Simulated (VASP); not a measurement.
# Ru (a cell with a defect) in VASP: further runs

The runs below take Ru (a cell with a defect) through single point, with PBE.

Program: VASP 6.6.1. These are calculated values, not measurements. Logs are shortened: lines on timing, memory, paths and dates and some standing lists are left out, and cuts for length are marked.

### 1 The cell of the first run

The cell holds a defect, 15 atoms: a = 5.483 Å, b = 5.483 Å, c = 8.709 Å, α = 90.00°, β = 90.00°, γ = 120.00°.

### 2 Single point, PBE

The input, INCAR:

```
PREC = Accurate
ENCUT = 400
EDIFF = 1E-6
ISMEAR = -1
SIGMA = 0.5
LREAL = F
LASPH = T
NELM = 120
ALGO = Normal
ISIF = 2
LWAVE = F
LCHARG = F
GGA = PE
NBANDS = 118
GGA_COMPAT = F
```

The input, KPOINTS:

```
Automatic mesh
0
Gamma
  4 4 2
```

The input, POSCAR:

```
Ru
1.0
    5.4830553700      0.0000000600      0.0000000000
   -2.7415277300      4.7484652100      0.0000000000
    0.0000000000      0.0000000000      8.7086425000
Ru
15
Direct
    0.1696899315      0.3289488120      0.1307769839
    0.2072643464      0.2889921115      0.5630573307
    0.3297538773      0.1688050654      0.8634805023
    0.1667721707      0.8434009333      0.1199643917
    0.3282555714      0.6887117912      0.3668345554
    0.1734257734      0.8103704712      0.6258156768
    0.3321112183      0.6576147959      0.8758859949
    0.6559179454      0.3325253299      0.1196555031
    0.8082377629      0.1703982057      0.3668004514
    0.6874036997      0.3251787452      0.6256788013
    0.8415043521      0.1668970740      0.8753402152
    0.6639952397      0.8353151565      0.1224095489
    0.8312129645      0.6685869665      0.3726383303
    0.6708424026      0.8271946379      0.6216949427
    0.8348329526      0.6642541980      0.8736249077
```

Potentials or basis: VASP PAW PBE potentials, release 64 (Ru_pv).

Started as:

```console
$ cat potpaw_PBE.64/Ru_pv/POTCAR > POTCAR
$ mpirun -np 1 vasp_std > vasp.out
```

OUTCAR:

```text
PREC = Accurate
   ENCUT = 400
   EDIFF = 1E-6
   ISMEAR = -1
   LREAL = F
   LASPH = T
   NELM = 120
   ISIF = 2
   GGA = PE

 ion  position               nearest neighbor table
   1  0.170  0.329  0.131-   4 2.66   8 2.66   5 2.68   9 2.68   7 2.71  11 2.72  12 2.74  12 2.74
                             3 2.78   8 2.83   4 2.83
   2  0.207  0.289  0.563-   9 2.59   5 2.59   6 2.59  10 2.60  14 2.81  14 2.82   3 2.86  10 3.00
                             6 3.01  11 3.24   7 3.25
   3  0.330  0.169  0.863-  11 2.67   7 2.68  10 2.68   6 2.68   8 2.72   4 2.72  15 2.74  15 2.74
                             1 2.78   7 2.81  11 2.81   2 2.86
   4  0.167  0.843  0.120-   5 2.62   1 2.66  15 2.66   8 2.68   7 2.70   3 2.72  13 2.72  12 2.73
                            12 2.75   8 2.80   1 2.83
   5  0.328  0.689  0.367-   2 2.59   6 2.61   4 2.62   9 2.64  12 2.66  13 2.67   1 2.68  14 2.76
                            13 2.81   9 2.85
   6  0.173  0.810  0.626-   2 2.59   5 2.61   7 2.63  10 2.66   3 2.68  14 2.68  15 2.69  13 2.74
                            14 2.80  10 2.82   2 3.01
   7  0.332  0.658  0.876-   6 2.63  12 2.66   3 2.68  11 2.69   4 2.70   1 2.71  14 2.74  15 2.74
                            15 2.75  11 2.79   3 2.81   2 3.25
   8  0.656  0.333  0.120-   9 2.62   1 2.66  15 2.66   4 2.68  11 2.70   3 2.72  13 2.72  12 2.74
                            12 2.75   4 2.80   1 2.83
   9  0.808  0.170  0.367-   2 2.59  10 2.61   8 2.62   5 2.64  12 2.66  13 2.67   1 2.68  14 2.76
                            13 2.82   5 2.85
  10  0.687  0.325  0.626-   2 2.60   9 2.61  11 2.63   6 2.66   3 2.68  14 2.69  15 2.70  13 2.75
                            14 2.80   6 2.82   2 3.00
  11  0.842  0.167  0.875-  10 2.63  12 2.67   3 2.67   7 2.69   8 2.70   1 2.72  14 2.74  15 2.74
                            15 2.75   7 2.79   3 2.81   2 3.24
  12  0.664  0.835  0.122-   9 2.66   5 2.66   7 2.66  11 2.67  13 2.70  15 2.71   4 2.73   8 2.74
                             1 2.74   1 2.74   8 2.75   4 2.75
  13  0.831  0.669  0.373-  14 2.65   9 2.67   5 2.67  12 2.70   4 2.72   8 2.72   6 2.74  10 2.75
                             5 2.81   9 2.82
  14  0.671  0.827  0.622-  13 2.65   6 2.68  10 2.69  15 2.69  11 2.74   7 2.74   5 2.76   9 2.76
                            10 2.80   6 2.80   2 2.81   2 2.82
  15  0.835  0.664  0.874-   8 2.66   4 2.66  14 2.69   6 2.69  10 2.70  12 2.71  11 2.74   7 2.74
                             3 2.74   3 2.74   7 2.75  11 2.75

  LATTYP: Found a hexagonal cell.
 ALAT       =     5.4830553700
 C/A-ratio  =     1.5882827935

  Lattice vectors:

 A1 = (   5.4830553700,   0.0000000600,   0.0000000000)
 A2 = (  -2.7415277300,   4.7484652100,   0.0000000000)
 A3 = (   0.0000000000,   0.0000000000,   8.7086425000)

Analysis of symmetry for initial positions (statically):
=====================================================================
 Subroutine PRICEL returns:
 Original cell was already a primitive cell.

 Routine SETGRP: Setting up the symmetry group for a
 hexagonal supercell.

 Subroutine GETGRP returns: Found  1 space group operations
 (whereof  1 operations were pure point group operations)
 out of a pool of 24 trial point group operations.

The static configuration has the point symmetry C_1 .

Analysis of symmetry for dynamics (positions and initial velocities):
=====================================================================
 Subroutine PRICEL returns:
 Original cell was already a primitive cell.

 Routine SETGRP: Setting up the symmetry group for a
 hexagonal supercell.

 Subroutine GETGRP returns: Found  1 space group operations
 (whereof  1 operations were pure point group operations)
 out of a pool of 24 trial point group operations.

The dynamic configuration has the point symmetry C_1 .

 Subroutine INISYM returns: Found  1 space group operations
 (whereof  1 operations are pure point group operations),
 and found     1 'primitive' translations

----------------------------------------------------------------------------------------

                                     Primitive cell

  volume of cell :     226.7391

  direct lattice vectors                    reciprocal lattice vectors
     5.483055370  0.000000060  0.000000000     0.182380065  0.105297182  0.000000000
    -2.741527730  4.748465210  0.000000000    -0.000000002  0.210594360  0.000000000
     0.000000000  0.000000000  8.708642500     0.000000000  0.000000000  0.114828459

  length of vectors
[... 53 lines left out ...]
     0.052648590  0.052648590  0.057414230

  Shift w.r.t. Gamma in fractional coordinates (k-lattice)
     0.000000000  0.000000000  0.000000000

 Subroutine IBZKPT returns following result:
 ===========================================

 Found     20 irreducible k-points:

 Following reciprocal coordinates:
            Coordinates               Weight
  0.000000  0.000000  0.000000      1.000000
  0.250000  0.000000  0.000000      2.000000
  0.000000  0.250000  0.000000      2.000000
 -0.250000  0.250000  0.000000      2.000000
  0.500000  0.000000  0.000000      1.000000
  0.000000  0.500000  0.000000      1.000000
[... 12 lines left out ...]
 -0.250000  0.500000  0.500000      2.000000
  0.500000  0.250000  0.500000      2.000000
   k-points           NKPTS =     20   k-points in BZ     NKDIM =     20   number of bands    NBANDS=    118
   number of dos      NEDOS =    301   number of ions     NIONS =     15
   total plane-waves  NPLWV =  77760
   dimension x,y,z NGX =    36 NGY =   36 NGZ =   60
   dimension x,y,z NGXF=    72 NGYF=   72 NGZF=  120
   ions per type =              15
   NGX,Y,Z   is equivalent  to a cutoff of  10.92, 10.92, 11.45 a.u.
   NGXF,Y,Z  is equivalent  to a cutoff of  21.83, 21.83, 22.91 a.u.
 SYSTEM =  unknown system
   PREC   = accura    normal or accurate (medium, high low for compatibility)
   ISTART =      0    job   : 0-new  1-cont  2-samecut
   ICHARG =      2    charge: 1-file 2-atom 10-const
   ISPIN  =      1    spin polarized calculation?
   LNONCOLLINEAR =      F non collinear calculations
   LSORBIT =      F    spin-orbit coupling
   LASPH  =      T    aspherical Exc in radial PAW
   ENCUT  =  400.0 eV  29.40 Ry    5.42 a.u.   8.94  8.94 14.20*2*pi/ulx,y,z
   NELM   =    120;   NELMIN=  2; NELMDL= -5     # of ELM steps
   EDIFF  = 0.1E-05   stopping-criterion for ELM
   LREAL  =      F    real-space projection
   EDIFFG = 0.1E-04   stopping-criterion for IOM
   NSW    =      0    number of steps for IOM
   IBRION =     -1    ionic relax: 0-MD 1-quasi-New 2-CG
   NFREE  =      0    steps in history (QN), initial steepest desc. (CG)
   ISIF   =      2    stress and relaxation
   ISYM   =      2    0-nonsym 1-usesym 2-fastsym
   POTIM  = 0.5000    time-step for ionic-motion
   TEBEG  =    0.0;   TEEND  =   0.0 temperature during run
   PSTRESS=    0.0 pullay stress
   NELECT =     210.0000    total number of electrons
   NUPDOWN=      -1.0000    fix difference up-down
   EMIN   =  10.00;   EMAX   =-10.00  energy-range for DOS
   EFERMI =   0.00;   METHOD = LEGACY
   ISMEAR =    -1;   SIGMA  =   0.50  broadening in eV -4-tet -1-fermi 0-gaus
   EFERMI_NEDOS =   21; number of points for ismear=-14 and -15
   IALGO  =     38    algorithm
   IMIX   =      4    mixing-type and parameters
     AMIX     =   0.40;   BMIX     =  1.00
     AMIX_MAG =   1.60;   BMIX_MAG =  1.00
  volume/ion in A,a.u.               =      15.12       102.01
  Fermi-wavevector in a.u.,A,eV,Ry     =   1.595778  3.015583 34.647337  2.546507
  Thomas-Fermi vector in A             =   2.693644
   LORBIT       =      0    0 simple, 1 ext, 2 COOP (PROOUT), +10 PAW based schemes
   GGA     = PE    functional components
   LHFCALC =     F    Hartree Fock is set to
   AEXX    =    0.0000 exact exchange contribution
   IVDW    =     0    specifies the selected vdW correction
   LEPSILON=     F    determine dielectric tensor
   LRPA    =     F    only Hartree local field effects (RPA)
 non-spin polarized calculation
  energy-cutoff  :      400.00
  volume of cell :      226.74
 maximum number of plane-waves:      4145
   NGX = 17   NGY = 17   NGZ = 29

 number of electron     210.0000010 magnetization

 Free energy of the ion-electron system (eV)
  ---------------------------------------------------
  ext. energy  EPLUGINS =         0.00000000
  ---------------------------------------------------
  free energy    TOTEN  =      -141.47819888 eV

  energy without entropy =     -127.63071251  energy(sigma->0) =     -134.55445570

 E-fermi :  11.0999     XC(G=0): -13.3798

 val. band max:       11.0982581270   @ k =   0.5000   0.5000   0.5000
 cond. band min:      11.1030811175   @ k =   0.0000   0.5000   0.5000
 fundamental gap:      0.0048229905
 Fermi energy:        11.0998671374

 k-point     1 :       0.0000    0.0000    0.0000
  band No.  band energies     occupation
      1     -32.3472      2.00000
      2     -32.2770      2.00000
      3     -32.2622      2.00000
      4     -32.2591      2.00000
      5     -32.2169      2.00000
      6     -32.2054      2.00000
[... 2389 lines left out ...]
    116      11.9313      0.31877
    117      11.9858      0.29064
 [bands above 117 left out]

------------------------ aborting loop because EDIFF is reached ----------------------------------------

  FORCE on cell =-STRESS in cart. coord.  units (eV):
  Direction    XX          YY          ZZ          XY          YZ          ZX
  --------------------------------------------------------------------------------------
  -------------------------------------------------------------------------------------
  Total       -7.0746049     -8.2885503     -8.9621676     -1.0170080     -1.0151897      1.7571092
  in kB      -49.9903777    -58.5683247    -63.3282207     -7.1863541     -7.1735051     12.4160363
  external PRESSURE =     -57.2956410 kB  Pullay stress =       0.0000000 kB

 VOLUME and BASIS-vectors are now :
 -----------------------------------------------------------------------------
  energy-cutoff  :      400.00
  volume of cell :      226.74
      direct lattice vectors                 reciprocal lattice vectors
     5.483055370  0.000000060  0.000000000     0.182380065  0.105297182  0.000000000
    -2.741527730  4.748465210  0.000000000    -0.000000002  0.210594360  0.000000000
     0.000000000  0.000000000  8.708642500     0.000000000  0.000000000  0.114828459

 POSITION                                       TOTAL-FORCE (eV/Angst)
 -----------------------------------------------------------------------------------
      0.02860      1.56200      1.13889         0.010298     -0.005784     -0.194985
      0.34416      1.37227      4.90347        -0.611649      0.368916      1.022061
      1.34527      0.80157      7.51974         0.073077     -0.036131      0.030260
     -1.39779      4.00486      1.04473         0.047983     -0.023221     -0.018448
     -0.08828      3.27032      3.19463         0.161730     -0.119586     -0.039135
     -1.27075      3.84802      5.45001        -0.038469      0.107713     -0.138252
      0.01812      3.12266      7.62778         0.031653     -0.009132     -0.108989
      2.68481      1.57898      1.04204         0.038009     -0.030496     -0.015049
      3.96446      0.80913      3.19433         0.196730     -0.085402     -0.039888
      2.87759      1.54410      5.44881        -0.108492     -0.021164     -0.135403
      4.15646      0.79251      7.62303         0.018858     -0.024609     -0.098917
      1.35068      3.96646      1.06602         0.033809     -0.025136     -0.032967
      2.72464      3.17476      3.24517         0.102876     -0.060684     -0.090073
      1.41049      3.92791      5.41412         0.015885     -0.016312     -0.068916
      2.75636      3.15419      7.60809         0.027701     -0.018974     -0.071298
 -----------------------------------------------------------------------------------
    total drift:                               -0.000101      0.000155     -0.000313

  FREE ENERGIE OF THE ION-ELECTRON SYSTEM (eV)
  ---------------------------------------------------
  free  energy   TOTEN  =      -141.4781988766 eV

  energy  without entropy=     -127.6307125138  energy(sigma->0) =     -134.55445570
```

Run time: 32 min. Hardware: 1 thread of Intel Xeon 8259CL, shared host; peak memory 0.42 GiB.

Results:

| Property | Result |
| --- | --- |
| Free energy | -141.4782 eV |
| Pressure | -5.7 GPa |
| Largest force | 1.247 eV/Å |
| Band gap on the k mesh | zero (bands 105 and 106 overlap by 1.11 eV) |

Forces in eV/Å, atoms in the order of the input:
```
Ru   0.010 -0.006 -0.195
Ru  -0.612  0.369  1.022
Ru   0.073 -0.036  0.030
Ru   0.048 -0.023 -0.018
Ru   0.162 -0.120 -0.039
Ru  -0.038  0.108 -0.138
Ru   0.032 -0.009 -0.109
Ru   0.038 -0.030 -0.015
Ru   0.197 -0.085 -0.040
Ru  -0.108 -0.021 -0.135
Ru   0.019 -0.025 -0.099
Ru   0.034 -0.025 -0.033
Ru   0.103 -0.061 -0.090
Ru   0.016 -0.016 -0.069
Ru   0.028 -0.019 -0.071
```

Stress tensor (GPa, compression positive):
```
-5.00 -0.72  1.24
-0.72 -5.86 -0.72
 1.24 -0.72 -6.33
```

Caveat: the k points lie up to 0.36 Å⁻¹ apart, too coarse for converged energies and pressures of a metal; so wide a smearing shifts energies and pressures.

(Part 1 of 2 ends here.)

A closer look at the VASP input:

The output of the VASP run above holds a warning:

```
Your highest band is occupied at some k-points! Unless you are
performing a calculation for an insulator or semiconductor, without
unoccupied bands, you have included TOO FEW BANDS!! Please increase
the parameter NBANDS in file INCAR to ensure that the highest band
is unoccupied at all k-points. It is always recommended to include
a few unoccupied bands to accelerate the convergence of
molecular-dynamics runs (even for insulators or semiconductors),
since the presence of unoccupied bands improves wavefunction
prediction and helps to suppress 'band-crossings'.
```

With 118 bands the highest one wasn't always empty. A run without an empty band can't tell whether further states should be occupied, and if they should, its results are off.

The run was repeated with this line in the INCAR, and nothing else changed:

```
NBANDS = 166
```

The warning no longer appears.

|  | first run | second run |
| --- | --- | --- |
| energy per atom, σ → 0 (eV) | -8.9703 | -8.9464 |
| pressure (GPa) | -5.73 | -4.56 |
| largest force on an atom, counting any that are held fixed (eV/Å) | 1.247 | 1.241 |

With the change the energy per atom rises by 0.0239 eV and the pressure rises by 1.17 GPa. As far as this setting goes, the second run's values are the better ones. The other settings and the input cell are as before, and weren't tested.

Both runs used VASP 6.6.1, the later one in a build with local bug fixes that don't change this comparison. The second took 14 min on one core of an Intel Xeon Platinum 8375C, on a shared host.
